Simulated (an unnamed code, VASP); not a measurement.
# Cross-check of SrLi2SnS4 between VASP and the unnamed code, part 2 of 2

Aim: how closely do two programs agree when they are given the same cell, functional and k mesh?

VASP 6.6.1 and the unnamed code.

So far: Starting point; VASP: G0W0 gap, PBE.

### Step 3. The unnamed code: G0W0 gap, PBE

Level of this step: the unnamed code beside VASP: G0W0 on Kohn-Sham DFT, plane waves, PBE, G0W0 (unnamed code).

The unnamed code runs on its default PAW (the set named soft_2) files.

The same cell, functional and mesh now go to the unnamed code, which takes its cutoff from its data sets.

input.yaml

```yaml
crystal:
  lattice:
    - [-3.3295, 3.3295, 3.959]
    - [3.3295, -3.3295, 3.959]
    - [3.3295, 3.3295, -3.959]
  atoms:
    - { symbol: Sn, position: [0.0, 0.0, 0.0] }
    - { symbol: Sr, position: [0.5, 0.5, 0.0] }
    - { symbol: S, position: [0.035019282, 0.035019282, 0.418605015] }
    - { symbol: S, position: [0.964980718, 0.3835857329, 0.0] }
    - { symbol: S, position: [0.6164142671, 0.6164142671, 0.581394985] }
    - { symbol: S, position: [0.3835857329, 0.964980718, 0.0] }
    - { symbol: Li, position: [0.25, 0.75, 0.5] }
    - { symbol: Li, position: [0.75, 0.25, 0.5] }
hamiltonian:
  xc: pbe
  pseudopotentials: { kind: paw }
kpoints:
  mp_grid: { grid: [4, 4, 4] }
scf:
  occupations: { method: fixed }
gw:
  n_empty_bands: 375
  ecut_chi: 100.0
  qp_bands: [v2, c2]
  qp_kpoints: band_edges
  screening: { model: contour_deformation }
```

Run with:

```console
> dft run input.yaml --threads 4 --pin off --max-ram 9216MiB --backend cpu --events-out ev --progress --plain --runs-dir out
```

Numbers of over 12 decimals in the logs are rounded to 6 here.

The program printed:

```text
Engine: dft, aarch64-unknown-linux-gnu
Pseudopotentials: kind: paw
Pseudopotential: Sn, paw, valence charge 14, recommended cutoff 420 eV (normal), Sn.paw
Pseudopotential: Sr, paw, valence charge 10, recommended cutoff 420 eV (normal), Sr.paw
Pseudopotential: S, paw, valence charge 6, recommended cutoff 420 eV (normal), S.paw
Pseudopotential: Li, paw, valence charge 3, recommended cutoff 420 eV (normal), Li.paw
Functional definition: PBE
  parameter kappa = 0.804
  parameter beta = 0.066725
  exchange = pbe_x(kappa = kappa, mu = beta*pi^2/3)
  correlation = pbe_c(beta = beta)
Crystal: 8 atoms, lattice volume = 175.551 Å³
Basis set: ecut = 420 eV, 3445 PW (Γ)
Bands: 35, of which v1, the nominal top of the filled ones, is band 27 counted from 1 (26 counted from 0)
Symmetry: 8 space group operations
Space group: I-42m (ITA 121), of the structure as read, at distance tolerance 5.6e-5 Å
k-points: 13 of 64 (time reversal used)
Non-local potential: Sn, projectors of the file, l = 0: 2, l = 1: 2, l = 2: 2, l = 3: 2
Non-local potential: Sr, projectors of the file, l = 0: 3, l = 1: 2, l = 2: 2
Non-local potential: S, projectors of the file, l = 0: 2, l = 1: 2, l = 2: 2
Non-local potential: Li, projectors of the file, l = 0: 3, l = 1: 2, l = 2: 1
PAW form: soft (Blöchl's): semilocal exchange-correlation on the pseudo side does not see the compensation charge
PAW one-centre angular grid: Sn, 590 points (default); XC on 64 Gauss nodes
PAW one-centre angular grid: Sr, 110 points (default); XC on 64 Gauss nodes
PAW one-centre angular grid: S, 110 points (default); XC on 64 Gauss nodes
PAW one-centre angular grid: Li, 110 points (default); XC on 64 Gauss nodes
Initial density: superposition of atomic densities (neutral atoms: chi_scale 0, normalization atom), corrected by the library's trained network
Initial wavefunctions: pseudopotential atomic-orbital guess
Functional: x = pbe(κ = 0.804, μ = 0.219515), c = pbe(β = 0.066725)
SCF iter   1: F=—  HF=-13595.962347 eV  |F-HF|=—  |Δ(HF+E_count)|=         —  Δρ=7.88e-4  dr2=8.93e-4  ethr=1.77e-3  ⟨swp⟩=5.8  Hψ=1865  notcnv=0  defer=69
preconditioner: auto → Resta (q_TF=auto, 2.242 Å⁻¹)  ε∞=3.4  [insulator: Δε(μ)=2.465 eV  Ē_g=11.162 eV  n_scr=26 (ndim 8)  ℏωp=17.3 eV  f_vac=0.017  ε∞_Penn≈3.4]
SCF iter   2: F=—  HF=-13595.964939 eV  |F-HF|=—  |Δ(HF+E_count)|=   2.59e-3  Δρ=4.26e-4  dr2=2.37e-4  ethr=1.65e-6  ⟨swp⟩=3.8  Hψ=1261  notcnv=0  defer=77
SCF iter   3: F=—  HF=-13595.965238 eV  |F-HF|=—  |Δ(HF+E_count)|=   2.99e-4  Δρ=2.39e-4  dr2=7.05e-5  ethr=4.39e-7  ⟨swp⟩=2.0  Hψ=757  notcnv=0  defer=78
SCF iter   4: F=—  HF=-13595.965441 eV  |F-HF|=—  |Δ(HF+E_count)|=   2.03e-4  Δρ=3.90e-5  dr2=3.00e-6  ethr=1.31e-7  ⟨swp⟩=2.5  Hψ=724  notcnv=0  defer=77
SCF iter   5: F=—  HF=-13595.965444 eV  |F-HF|=—  |Δ(HF+E_count)|=   2.36e-6  Δρ=1.38e-5  dr2=5.38e-7  ethr=5.56e-9  ⟨swp⟩=2.4  Hψ=734  notcnv=0  defer=77
SCF iter   6: F=-13595.965444 eV  HF=-13595.965444 eV  |F-HF|=2.27e-8  |Δ(HF+E_count)|=   2.59e-7  Δρ=5.42e-6  dr2=8.53e-8  ethr=1.85e-10  ⟨swp⟩=13.2  Hψ=2471  notcnv=0
SCF 1 converged in 6 iterations: F = -13595.965444 eV  dr2 = 8.53e-8
  greatest PAW one-centre occupation: 1.000 electrons in one spin orbital (limit 2), on the Li atom at site 7 (counted from 0), in its partial waves of l = 0
NSCF: frozen V_eff on 13 k-points
G₀W₀ screening: q 1/13
G₀W₀ screening: q 2/13 (q-point 5)
G₀W₀ screening: q 3/13 (q-point 4)
G₀W₀ screening: q 4/13 (q-point 7)
G₀W₀ screening: q 5/13 (q-point 10)
G₀W₀ screening: q 6/13 (q-point 2)
G₀W₀ screening: q 7/13 (q-point 6)
G₀W₀ screening: q 8/13 (q-point 11)
G₀W₀ screening: q 9/13 (q-point 12)
G₀W₀ screening: q 10/13 (q-point 3)
G₀W₀ screening: q 11/13 (q-point 8)
G₀W₀ screening: q 12/13 (q-point 9)
G₀W₀ screening: q 13/13
G₀W₀ self-energy: k 1/13
G₀W₀ self-energy: k 2/13
G₀W₀ self-energy: k 3/13
G₀W₀ self-energy: k 4/13
G₀W₀ self-energy: k 5/13
G₀W₀ self-energy: k 6/13
G₀W₀ self-energy: k 7/13
G₀W₀ self-energy: k 8/13
G₀W₀ self-energy: k 9/13
G₀W₀ self-energy: k 10/13
G₀W₀ self-energy: k 11/13
G₀W₀ self-energy: k 12/13
G₀W₀ self-energy: k 13/13
NSCF: frozen V_eff on 1 k-points
NSCF: frozen V_eff on 1 k-points
SCF converged after 6 iterations
Free energy (F): -13595.965444 eV
Harris-Foulkes:  -13595.965444 eV  (|F-HF|=2.27e-8)
Internal energy: -13595.965444 eV  (E = F + TS)
E sigma→0 (E₀):  -13595.965444 eV
Fermi energy:    5.081995 eV
--- Per-component energies (eV) ---
  E_band       = -421.167757
  E_kinetic    = 906.016934
  E_local      = -2723.497388  (includes V_loc(G=0)·N_el)
  E_nonlocal   = 218.622701
  E_hartree    = 1132.382304
  E_xc         = -967.159974
  E_vxc        = -637.646442  (∫ρ·V_xc dr)
  E_paw        = -9279.655234  (= ΣΔE_a)
  E_vpaw       = -449.422447  (= ΣTr[D̂ρ^β])
  E_aug_tail   = 0.000043  (compensation charges beyond the density's cutoff)
  E_ewald      = -2882.674829
  E_smearing   = -0.000000  (= −TS)
  E_closure    = 0.000000  (closes the sum)
  Σ components = -13595.965444   (vs F -13595.965444, Δ=0.00e0)
--- Band table (eV; the first three rows and the last of 13) ---
  k-point 0: bands = [... 23 lower, 4.1517, 4.5563, 4.6902, 4.6902, 7.5628, 8.9694, 9.6268, 10.1300, ... 4 higher]
  k-point 1: bands = [... 23 lower, 4.2484, 4.2855, 4.4469, 4.5128, 7.8185, 8.9499, 9.2760, 9.8534, ... 4 higher]
  k-point 2: bands = [... 23 lower, 3.7395, 3.9863, 3.9977, 4.5181, 7.9527, 9.2463, 9.6961, 9.7760, ... 4 higher]
  k-point 12: bands = [... 23 lower, 3.3071, 4.5748, 4.5748, 5.0820, 7.5509, 9.1032, 9.1032, 9.4285, ... 4 higher]
--- G₀W₀: contour deformation, 6 samples at zero and on the imaginary axis and 2 off it, 64 q-points, 375 empty bands' worth ---
  eigenvalues of the whole cell's RPA ε∞ on this k-mesh (on a slab, of 1 + 4πα/V) = 4.7099, 4.8906, 4.8906; static W/v taken at q = 0 is 0.207054
  bands read: the sum over 402 bands ends inside a degenerate multiplet in 1 slot, whose members it reads at an even weight; the widest, k=0: bands 402 to 403 (counted from 1) at 1/2 each
  gw.qp_kpoints: band_edges: 13 of 13 stored k-points solved, in 1 pass; an edge of the gap read off the rows below is read off those points alone
    ik  band        ε_KS         Σx   Σc(E_QP)       V_xc       Z   E_QP_lin       E_QP  E_QP is
     0    26      4.6902   -18.0918     2.1356   -15.2126  0.7568     3.9378     3.9466  root
     0    27      4.6902   -18.0918     2.1356   -15.2126  0.7568     3.9378     3.9466  root
     0    28      7.5628    -9.9967    -3.5800   -14.1708  0.7859     8.1607     8.1568  root
     0    29      8.9694    -5.7291    -3.7123    -9.8747  0.7996     9.4053     9.4028  root
     1    26      4.4469   -17.8677     2.2262   -14.8705  0.7539     3.6660     3.6761  root
     1    27      4.5128   -17.3339     2.2012   -14.3306  0.7559     3.6997     3.7108  root
     1    28      7.8185   -10.6725    -3.5872   -14.9502  0.7785     8.5147     8.5090  root
     1    29      8.9499    -5.0543    -3.7140    -9.1515  0.8038     9.3351     9.3332  root
     2    26      3.9977   -17.3134     2.4699   -14.0123  0.7468     3.1526     3.1666  root
     2    27      4.5181   -17.9341     2.3215   -14.8072  0.7525     3.7013     3.7127  root
     2    28      7.9527   -10.7686    -3.6125   -15.0815  0.7782     8.6590     8.6530  root
     2    29      9.2463    -6.9457    -3.7995   -11.2166  0.7941     9.7209     9.7177  root
     3    26      4.5773   -17.9462     2.2094   -14.9667  0.7553     3.7973     3.8072  root
     3    27      4.6152   -17.7985     2.1529   -14.8866  0.7560     3.8469     3.8563  root
     3    28      7.7801   -10.3535    -3.5759   -14.5913  0.7813     8.4471     8.4420  root
     3    29      9.1110    -5.7828    -3.8110   -10.0465  0.7978     9.5667     9.5638  root
     4    26      4.3050   -17.7218     2.2739   -14.6576  0.7524     3.5034     3.5146  root
     4    27      4.4951   -17.7675     2.3174   -14.6457  0.7527     3.6794     3.6908  root
     4    28      7.8218   -10.3428    -3.6111   -14.6328  0.7820     8.5063     8.5008  root
     4    29      9.0094    -6.1721    -3.8589   -10.4992  0.8002     9.4806     9.4776  root
     5    26      4.3947   -17.5459     2.2360   -14.5186  0.7540     3.5927     3.6035  root
     5    27      4.5592   -17.7226     2.3110   -14.6068  0.7530     3.7430     3.7544  root
     5    28      7.8563   -10.6379    -3.5883   -14.9165  0.7805     8.5522     8.5466  root
     5    29      8.8343    -6.4359    -3.7796   -10.6888  0.7999     9.3104     9.3075  root
[...]
11    26      4.4682   -17.7436     2.3722   -14.5600  0.7512     3.6450     3.6569  root
    11    27      4.5477   -17.6686     2.3704   -14.4799  0.7520     3.7173     3.7294  root
    11    28      7.8692   -10.2040    -3.6267   -14.5113  0.7835     8.5553     8.5498  root
    11    29      9.3106    -7.5060    -3.8130   -11.8158  0.7914     9.8108     9.8073  root
    12    26      4.5748   -17.7323     2.3434   -14.5895  0.7521     3.7642     3.7755  root
    12    27      5.0820   -18.0952     2.2547   -15.0572  0.7564     4.2890     4.2988  root
    12    28      7.5509    -9.0030    -3.6666   -13.3131  0.7943     8.1990     8.1944  root
    12    29      9.1032    -7.2094    -3.7869   -11.4615  0.7958     9.5713     9.5684  root
```

It took 12 min on 4 threads of Arm Neoverse N1, shared host; peak memory 2.6 GiB.

### Step 4. Comparison

Known differences besides the PAW data sets themselves: the two programs' PAW sets differ in cores and partial waves, which matters most in GW; the data sets hold 54 valence electrons in the unnamed code (default PAW (the set named soft_2) files) and 50 in VASP; the cutoff is 420 eV in the unnamed code and 300 eV in VASP; VASP leaves aspherical gradient terms in its spheres out (LASPH is not set), the unnamed code keeps them; the unnamed code integrates over frequency by contour deformation, VASP on a grid of NOMEGA points. Total energies have different zeros and are not compared.

The two programs side by side:

```
                 quantity  unnamed  VASP  difference
G0W0 gap on the mesh (eV)    3.87  3.89       -0.02
    PBE gap under it (eV)    2.47  2.46       +0.01
```

### Step 5. Summary of results

- difference in G0W0 gap on the mesh (G0W0 gap, PBE): -0.017 eV

What this shows: The difference in G0W0 gap on the mesh is -0.017 eV (G0W0 gap, PBE), within the 0.15 eV picked in this series as the mark of a large difference. How closely two codes agree says nothing of how well the functional describes the real material.

### Correction: the frequency grid was too coarse

The run discussed here is from an earlier part, so its input isn't shown above.

The frequency grid of VASP's G0W0 run drew no warning, which doesn't mean that it is fine enough. With NOMEGA = 48 and the range left to VASP, the grid reaches 161 eV, and near 10 eV its points lie 0.91 eV apart. Unless CSHIFT is set, fewer frequencies also mean a wider broadening of the response, and a wide broadening shifts the quasiparticle levels.

The rerun takes more frequencies, sets the end of the grid's dense part (OMEGAMAX), and fixes CSHIFT so that grid and broadening can be tested one at a time. After a fresh ground state and empty bands, the GW step runs with these changes:

```diff
-NOMEGA = 48
+NOMEGA = 384
+MAXMEM = 1400
+OMEGAMAX = 30
+CSHIFT = 0.2
```

MAXMEM only caps each rank's memory. One finer run alone wouldn't show convergence, so it is part of a series:

| run | NOMEGA | OMEGAMAX (eV) | CSHIFT (eV) | spacing near 10 eV (eV) | gap (eV) |
| --- | --- | --- | --- | --- | --- |
| first run | 48 | default | default | 0.91 | 3.889 |
| the same again | 48 | default | default | 0.91 | 3.889 |
| test | 192 | 30 | 0.4 | 0.29 | 3.865 |
| test | 192 | 30 | 0.2 | 0.29 | 3.854 |
| rerun | 384 | 30 | 0.2 | 0.14 | 3.856 |

Doubling the grid from 192 to 384 points moves the gap by 2 meV. Halving the broadening from 0.4 to 0.2 eV moves it by 11 meV. So the frequency integration is now good to about 0.02 eV. The first run was on 8 MPI ranks of Intel Xeon 6975P-C (Granite Rapids), shared host. The new runs used another build of VASP 6.6.1, on 16 MPI ranks of AMD EPYC (Zen 5) in a virtual machine, shared host.

The quasiparticle gap on this mesh is 3.86 eV, not 3.89 eV: the first grid put it 0.03 eV too high. The GW correction to the starting gap is +1.39 eV in place of +1.43 eV. Any other number that rests on VASP's first quasiparticle levels is still that of the coarse grid. The reruns keep the bands, response cutoff and k mesh of the first, so they say nothing about convergence in those.

Beside the unnamed code, whose run is unchanged:

| quantity (eV) | unnamed code | VASP, first | VASP, rerun | difference, first | difference, rerun |
| --- | --- | --- | --- | --- | --- |
| G0W0 gap | 3.87 | 3.89 | 3.86 | -0.02 | +0.02 |

The two programs' G0W0 gaps were 0.02 eV apart, and now are 0.02 eV apart. The difference has changed sign.

[Lines on the potential files, build, host, timing and source positions are cut from VASP's logs without a mark.]

[Logs are printed without paths, hosts, clocks, repeated set-up lines and the standing remarks that a program may print on its own settings, such as how far it seeks lower states.]

[Hosts, paths, dates, database ids (printed as entryN), source tags and the programs' standing remarks are cut or masked in the printed files.]
